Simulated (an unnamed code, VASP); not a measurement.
# ZnO (zincite) in two plane-wave programs

One calculation is typed for both programs; each brings its own data sets. How far apart do they land? The cell is taken from a series of runs on this material, whose earlier steps may have relaxed, scaled, displaced or heated it; both programs get it as it stands.

Method: plane waves, with VASP 6.6.1 beside it; zone-centre phonons at LDA, in the unnamed code.

## (1) Set-up

Symmetry: P6_3mc, No. 186, hexagonal system. The conventional cell has a = 3.249 Å, b = 3.249 Å, c = 5.206 Å, α = 90.00°, β = 90.00°, γ = 120.00°. Nearest to Zn lie 4 O at 1.98 Å. Nearest to O lie 4 Zn at 1.98 Å. Farther neighbours and most contacts between anions are not listed.

Coordinates:

```xyz
4
Lattice="3.2493 0.0000 0.0000 -1.6247 2.8140 0.0000 0.0000 0.0000 5.2057" Properties=species:S:1:pos:R:3 pbc="T T T"
Zn    0.0000    1.8760    2.5993
Zn    1.6247    0.9380    5.2022
O     1.6247    0.9380    1.9766
O     0.0000    1.8760    4.5794
```

## (2) VASP: zone-centre phonons, LDA

Second derivatives magnify differences that forces hide, and they need a tight electronic threshold.

Lines of VASP's logs that name or quote its potential files are left out.

INCAR reads:

```
SYSTEM = ZnO
PREC = Accurate
ENCUT = 600
EDIFF = 1E-08
NELM = 120
ISMEAR = 0
SIGMA = 0.01
LREAL = .FALSE.
ALGO = Normal
GGA = CA
NBANDS = 24
LORBIT = 11
LWAVE = .FALSE.
LCHARG = .FALSE.
ISIF = 2
IBRION = 8
LEPSILON = .TRUE.
LASPH = .TRUE.
GGA_COMPAT = .FALSE.
EFERMI = MIDGAP
KPAR = 2
```

POSCAR reads:

```
ZnO
1.0
    3.2493080000      0.0000000000      0.0000000000
   -1.6246540000      2.8139832727      0.0000000000
    0.0000000000      0.0000000000      5.2057090000
Zn O
2 2
Direct
    0.3333333333      0.6666666667      0.4993203345
    0.6666666667      0.3333333333      0.9993203345
    0.6666666667      0.3333333333      0.3796896655
    0.3333333333      0.6666666667      0.8796896655
```

KPOINTS reads:

```
Automatic mesh
0
Gamma
6 6 4
0 0 0
```

PAW data sets: Zn and O (LDA family, release 64).

On the command line:

```sh
> mpirun -np 2 vasp_std
```

Some long numbers in the logs are rounded to 6 decimals here.

Log:

```text
[banner, memory and clock lines left out]
running    2 mpi-ranks, on    1 nodes
 distrk:  each k-point on    1 cores,    2 groups
 distr:  one band on    1 cores,    1 groups

 POSCAR found type information on POSCAR ZnO
 POSCAR found :  2 types and       4 ions
 LDA part: xc-table for (Slater(with rela. corr.)+CA(PZ))
 , standard interpolation
 POSCAR, INCAR and KPOINTS ok, starting setup
 FFT: planning ... GRIDC
 FFT: planning ... GRID_SOFT
 FFT: planning ... GRID
 WAVECAR not read
 entering main loop
       N       E                     dE             d eps       ncg     rms          rms(c)
DAV:   1     0.299721305017E+03    0.29972E+03   -0.20118E+04  1008   0.238E+03
DAV:   2     0.703007024170E+01   -0.29269E+03   -0.27886E+03  1072   0.453E+02
DAV:   3    -0.236380249752E+02   -0.30668E+02   -0.30379E+02  1216   0.150E+02
DAV:   4    -0.241750475238E+02   -0.53702E+00   -0.53685E+00  1072   0.206E+01
DAV:   5    -0.241785395160E+02   -0.34920E-02   -0.34919E-02  1264   0.163E+00    0.144E+01
DAV:   6    -0.210668274064E+02    0.31117E+01   -0.85308E+00  1776   0.670E+01    0.919E+00
DAV:   7    -0.211863396173E+02   -0.11951E+00   -0.24391E+00  1088   0.177E+01    0.539E+00
DAV:   8    -0.211744865447E+02    0.11853E-01   -0.67564E-01  1344   0.741E+00    0.167E+00
DAV:   9    -0.211221135049E+02    0.52373E-01   -0.12266E-01  1496   0.687E+00    0.340E-01
DAV:  10    -0.211243264050E+02   -0.22129E-02   -0.40279E-02  1024   0.144E+00    0.100E-01
DAV:  11    -0.211242475103E+02    0.78895E-04   -0.66188E-04  1288   0.323E-01    0.220E-02
DAV:  12    -0.211242450521E+02    0.24581E-05   -0.72248E-05  1200   0.261E-01    0.778E-03
DAV:  13    -0.211242479237E+02   -0.28716E-05   -0.10087E-05  1624   0.706E-02    0.130E-02
DAV:  14    -0.211242455052E+02    0.24185E-05   -0.56559E-06  1144   0.210E-02    0.298E-03
DAV:  15    -0.211242454907E+02    0.14494E-07   -0.45062E-07  1096   0.530E-03    0.169E-03
DAV:  16    -0.211242454486E+02    0.42122E-07   -0.92244E-08  1280   0.249E-03    0.504E-04
DAV:  17    -0.211242454412E+02    0.74360E-08   -0.12329E-08   592   0.171E-03
   1 F= -.21124245E+02 E0= -.21124245E+02  d E =0.000000E+00
 Linear response reoptimize wavefunctions to high precision
DAV:   1    -0.211242454406E+02    0.53842E-09   -0.14087E-08  1152   0.150E-03
DAV:   2    -0.211242454407E+02   -0.76398E-10   -0.12010E-10   576   0.905E-05
 Linear response G [H, r] |phi>, progress :
  Direction:   1
       N       E                     dE             d eps       ncg     rms
RMM:   1    -0.881713027930E+02   -0.88171E+02    0.37363E+02  2064   0.110E+02
 LRF_COMMUTATOR internal error: the vector H(1)-e(1) S(1) |phi(0)> is not orthog
 onal to |phi(0)> (-1.056467714672382E-004,-3.636240614168784E-014)
 LRF_COMMUTATOR internal error: the vector H(1)-e(1) S(1) |phi(0)> is not orthog
 onal to |phi(0)> (1.056467709724673E-004,5.325601071248798E-014)
RMM:   2    -0.931214519729E+02   -0.49501E+01   -0.11333E+01  1465   0.377E+01
 LRF_COMMUTATOR internal error: the vector H(1)-e(1) S(1) |phi(0)> is not orthog
 onal to |phi(0)> (-1.056467714487183E-004,-3.699644757215736E-014)
 LRF_COMMUTATOR internal error: the vector H(1)-e(1) S(1) |phi(0)> is not orthog
 onal to |phi(0)> (1.056467709700804E-004,4.964084698855231E-014)
RMM:   3    -0.936067380538E+02   -0.48529E+00   -0.10319E+00  1755   0.759E+00
RMM:   4    -0.936089488884E+02   -0.22108E-02   -0.18890E-02  1704   0.110E+00
RMM:   5    -0.936091568309E+02   -0.20794E-03   -0.11385E-03  1805   0.246E-01
RMM:   6    -0.936091601559E+02   -0.33250E-05   -0.37443E-05  1771   0.470E-02
RMM:   7    -0.936091633604E+02   -0.32045E-05   -0.41778E-07  1793   0.114E-02
RMM:   8    -0.936091636777E+02   -0.31732E-06    0.12375E-06  1725   0.290E-03
RMM:   9    -0.936091638781E+02   -0.20044E-06   -0.35512E-07  1338   0.878E-04
RMM:  10    -0.936091638550E+02    0.23114E-07   -0.66603E-08  1137   0.363E-04
RMM:  11    -0.936091638815E+02   -0.26498E-07   -0.34093E-07  1018   0.231E-04
RMM:  12    -0.936091638490E+02    0.32500E-07    0.41638E-08   912   0.196E-04
RMM:  13    -0.936091638807E+02   -0.31689E-07   -0.58168E-07   855   0.188E-04
RMM:  14    -0.936091638547E+02    0.25986E-07    0.34722E-06   836   0.187E-04
RMM:  15    -0.936091638817E+02   -0.27014E-07    0.29486E-06   814   0.185E-04
 Linear response G [H, r] |phi>, progress :
  Direction:   2
       N       E                     dE             d eps       ncg     rms
RMM:   1    -0.939134004540E+02   -0.93913E+02    0.28152E+02  2056   0.107E+02
 LRF_COMMUTATOR internal error: the vector H(1)-e(1) S(1) |phi(0)> is not orthog
 onal to |phi(0)> (-1.056468055896619E-004,5.627139379460466E-014)
 LRF_COMMUTATOR internal error: the vector H(1)-e(1) S(1) |phi(0)> is not orthog
 onal to |phi(0)> (1.056468056310211E-004,-4.361788707996084E-014)
RMM:   2    -0.993709232838E+02   -0.54575E+01   -0.11709E+01  1492   0.365E+01
 LRF_COMMUTATOR internal error: the vector H(1)-e(1) S(1) |phi(0)> is not orthog
[...]
RMM:   1    -0.732715091048E+00   -0.73272E+00   -0.42649E+00  2959   0.476E+00
RMM:   2    -0.105599298445E+01   -0.32328E+00    0.35938E-03  3672   0.117E+00    0.140E+00
RMM:   3    -0.104773107550E+01    0.82619E-02   -0.67732E-03  3820   0.588E-01    0.759E-01
RMM:   4    -0.105990155634E+01   -0.12170E-01   -0.78325E-03  3883   0.656E-01    0.531E-02
[...]
RMM:   8    -0.934281199989E+00   -0.88864E-04   -0.56413E-09  1733   0.292E-03    0.253E-04
RMM:   9    -0.934288616762E+00   -0.74168E-05    0.34908E-08  1648   0.448E-04    0.119E-04
RMM:  10    -0.934286746176E+00    0.18706E-05   -0.19865E-08  1408   0.157E-04    0.153E-05
RMM:  11    -0.934286875287E+00   -0.12911E-06   -0.85862E-09   828   0.541E-05    0.740E-06
 change of polarisation eV/A/(eV/A) component  3 :    -0.074    -0.053     1.818
 dielectric tensor                  component  3 :    -0.283    -0.200     7.911
 Linear response DOF=           4
 Linear response progress:
  Degree of freedom:   1/  4
       N       E                     dE             d eps       ncg     rms          rms(c)
RMM:   1    -0.211079920748E+00   -0.21108E+00    0.21862E-02  6431   0.249E+00
RMM:   2    -0.209504487239E+00    0.15754E-02   -0.39843E-03  5394   0.598E-01    0.197E-01
RMM:   3    -0.209208870555E+00    0.29562E-03   -0.15561E-04  6391   0.952E-02    0.117E-01
RMM:   4    -0.208739812082E+00    0.46906E-03   -0.15557E-05  6333   0.361E-02    0.392E-03
RMM:   5    -0.208725132770E+00    0.14679E-04   -0.19037E-06  6618   0.551E-03    0.123E-03
RMM:   6    -0.208720775410E+00    0.43574E-05   -0.28381E-07  6277   0.164E-03    0.312E-04
RMM:   7    -0.208719573042E+00    0.12024E-05    0.50848E-08  6595   0.467E-04    0.750E-05
RMM:   8    -0.208719390792E+00    0.18225E-06    0.67856E-08  6635   0.796E-05    0.238E-05
RMM:   9    -0.208719425950E+00   -0.35158E-07    0.23426E-08  6632   0.312E-05    0.568E-06
RMM:  10    -0.208719422034E+00    0.39154E-08    0.16785E-08  6385   0.102E-05    0.131E-06
 first order change of Fermi-energy   0.64598E-01
 force on displaced ion       1 direction 1 :  -7.092   0.002  -0.000
 Born effective charge ion    1 direction 1 :   2.199  -0.000  -0.000
 Linear response progress:
  Degree of freedom:   2/  4
       N       E                     dE             d eps       ncg     rms          rms(c)
RMM:   1    -0.221353789744E+00   -0.22135E+00    0.25667E-02  2033   0.255E+00
RMM:   2    -0.218197148988E+00    0.31566E-02   -0.40858E-03  1670   0.647E-01    0.192E-01
RMM:   3    -0.217766202957E+00    0.43095E-03   -0.37622E-04  1903   0.128E-01    0.117E-01
RMM:   4    -0.217309212677E+00    0.45699E-03   -0.46291E-04  1969   0.868E-02    0.366E-02
RMM:   5    -0.217158001221E+00    0.15121E-03   -0.14085E-04  1773   0.264E-02    0.541E-03
RMM:   6    -0.217147924665E+00    0.10077E-04    0.71271E-06  2064   0.744E-03    0.270E-03
RMM:   7    -0.217153297226E+00   -0.53726E-05    0.74274E-07  1848   0.365E-03    0.713E-04
RMM:   8    -0.217154080899E+00   -0.78367E-06   -0.46543E-06  2051   0.109E-03    0.229E-04
RMM:   9    -0.217154286864E+00   -0.20596E-06   -0.35776E-06  2039   0.300E-04    0.594E-05
RMM:  10    -0.217154084278E+00    0.20259E-06    0.48585E-07  1913   0.104E-04    0.189E-05
RMM:  11    -0.217154151559E+00   -0.67281E-07   -0.31120E-07  2090   0.427E-05    0.347E-06
RMM:  12    -0.217154135950E+00    0.15610E-07   -0.18078E-07  1960   0.114E-05    0.157E-06
RMM:  13    -0.217154127957E+00    0.79934E-08   -0.44229E-08  1707   0.599E-06    0.291E-07
 first order change of Fermi-energy  -0.11915E+00
 force on displaced ion       1 direction 3 :   0.000   0.000 -10.981
 Born effective charge ion    1 direction 3 :   0.000   0.000   2.212
 Linear response progress:
  Degree of freedom:   3/  4
       N       E                     dE             d eps       ncg     rms          rms(c)
RMM:   1    -0.359601903601E+00   -0.35960E+00    0.55021E-01  8051   0.412E+00
RMM:   2    -0.351289734036E+00    0.83122E-02   -0.10043E-02  5307   0.105E+00    0.214E-01
RMM:   3    -0.352434844008E+00   -0.11451E-02   -0.87563E-04  6140   0.231E-01    0.120E-01
RMM:   4    -0.353709508221E+00   -0.12747E-02   -0.29424E-04  5362   0.107E-01    0.153E-02
RMM:   5    -0.353698359433E+00    0.11149E-04   -0.14227E-05  6440   0.261E-02    0.346E-03
RMM:   6    -0.353624436898E+00    0.73923E-04   -0.63519E-07  5402   0.617E-03    0.997E-04
RMM:   7    -0.353622861761E+00    0.15751E-05   -0.92178E-08  6520   0.175E-03    0.373E-04
RMM:   8    -0.353620980086E+00    0.18817E-05    0.23280E-08  6450   0.374E-04    0.720E-05
RMM:   9    -0.353619947263E+00    0.10328E-05   -0.28531E-09  5774   0.104E-04    0.222E-05
RMM:  10    -0.353619986348E+00   -0.39085E-07    0.23245E-09  6505   0.429E-05    0.809E-06
RMM:  11    -0.353620171913E+00   -0.18557E-06    0.39962E-09  5655   0.247E-05    0.341E-06
RMM:  12    -0.353620159283E+00    0.12630E-07   -0.42070E-09  6042   0.118E-05    0.938E-07
RMM:  13    -0.353620150350E+00    0.89333E-08    0.73131E-09  4245   0.811E-06    0.299E-07
 first order change of Fermi-energy  -0.42268E-01
 force on displaced ion       3 direction 1 :  -7.688  -0.000   0.000
 Born effective charge ion    3 direction 1 :  -2.256   0.000   0.000
 Linear response progress:
  Degree of freedom:   4/  4
       N       E                     dE             d eps       ncg     rms          rms(c)
RMM:   1    -0.378351131275E+00   -0.37835E+00    0.54798E-01  2498   0.405E+00
RMM:   2    -0.369044325123E+00    0.93068E-02   -0.10885E-02  1615   0.108E+00    0.297E-01
RMM:   3    -0.369979791309E+00   -0.93547E-03   -0.12315E-03  1744   0.270E-01    0.150E-01
RMM:   4    -0.371024519932E+00   -0.10447E-02   -0.39573E-04  1668   0.123E-01    0.344E-02
RMM:   5    -0.371139506100E+00   -0.11499E-03   -0.23530E-05  1937   0.307E-02    0.997E-03
RMM:   6    -0.371033633507E+00    0.10587E-03   -0.62813E-07  1742   0.160E-02    0.172E-03
RMM:   7    -0.371053369513E+00   -0.19736E-04    0.79706E-07  1775   0.451E-03    0.570E-04
RMM:   8    -0.371054860201E+00   -0.14907E-05   -0.30674E-07  1877   0.126E-03    0.353E-04
RMM:   9    -0.371050936606E+00    0.39236E-05    0.11001E-07  1820   0.387E-04    0.524E-05
RMM:  10    -0.371050188613E+00    0.74799E-06    0.30192E-08  1926   0.148E-04    0.264E-05
RMM:  11    -0.371050592802E+00   -0.40419E-06   -0.45707E-09  1788   0.545E-05    0.652E-06
RMM:  12    -0.371050510444E+00    0.82358E-07   -0.21564E-09  1862   0.220E-05    0.245E-06
RMM:  13    -0.371050538443E+00   -0.27999E-07   -0.15454E-08  1792   0.142E-05    0.115E-06
RMM:  14    -0.371050547772E+00   -0.93294E-08   -0.10457E-08  1471   0.999E-06    0.325E-07
 first order change of Fermi-energy   0.11900E+00
 force on displaced ion       3 direction 3 :  -0.000  -0.000 -11.090
 Born effective charge ion    3 direction 3 :   0.000   0.000  -2.248
 Born effective charges drift removed
 Linear response finished
```

Hardware: 2 MPI ranks of AMD EPYC 9R45 (Zen 5), shared host.

## A fault in the set-up: too coarse a k mesh for the dielectric tensor

The dielectric tensor of VASP's phonon run in step 2 comes from a 6×6×4 mesh. It converges far more slowly with the k mesh than the energy does, because the transitions with the least energy weigh most and often lie in a small part of the zone. VASP doesn't warn of that, so only denser meshes can show it.

The rerun has a denser mesh (without the modes, to save time). Changes to INCAR:

```diff
-IBRION = 8
```

KPOINTS:

```
Automatic mesh
0
Gamma
24 24 16
0 0 0
```

The runs of the test:

| run | k mesh | ε∞ zz |
| --- | --- | --- |
| first run | 6×6×4 | 7.911 |
| the same again | 6×6×4 | 7.910 |
| test | 9×9×6 | 5.779 |
| test | 12×12×8 | 5.360 |
| test | 18×18×12 | 5.216 |
| rerun | 24×24×16 | 5.202 |

The last two rows agree within 0.015 in ε∞, so these results are converged in this setting to about that. The first run was on 2 MPI ranks of AMD EPYC 9R45 (Zen 5), shared host. The new runs used another build of VASP 6.6.1, on 16 MPI ranks of AMD EPYC (Zen 3) in a virtual machine, shared host.

ε∞ zz goes from 7.911 to 5.202 (-34.2 %). These values supersede the first ones. Other numbers and conclusions above still rest on the first settings, and may be off too.

(Continued in part 2 of 3.)

[Lines on the potential files, build, host, timing and source positions are cut from VASP's logs without a mark.]

[Logs are printed without paths, hosts, clocks, repeated set-up lines and the standing remarks that a program may print on its own settings, such as how far it seeks lower states.]

[Hosts, paths, dates, database ids (printed as entryN), source tags and the programs' standing remarks are cut or masked in the printed files.]
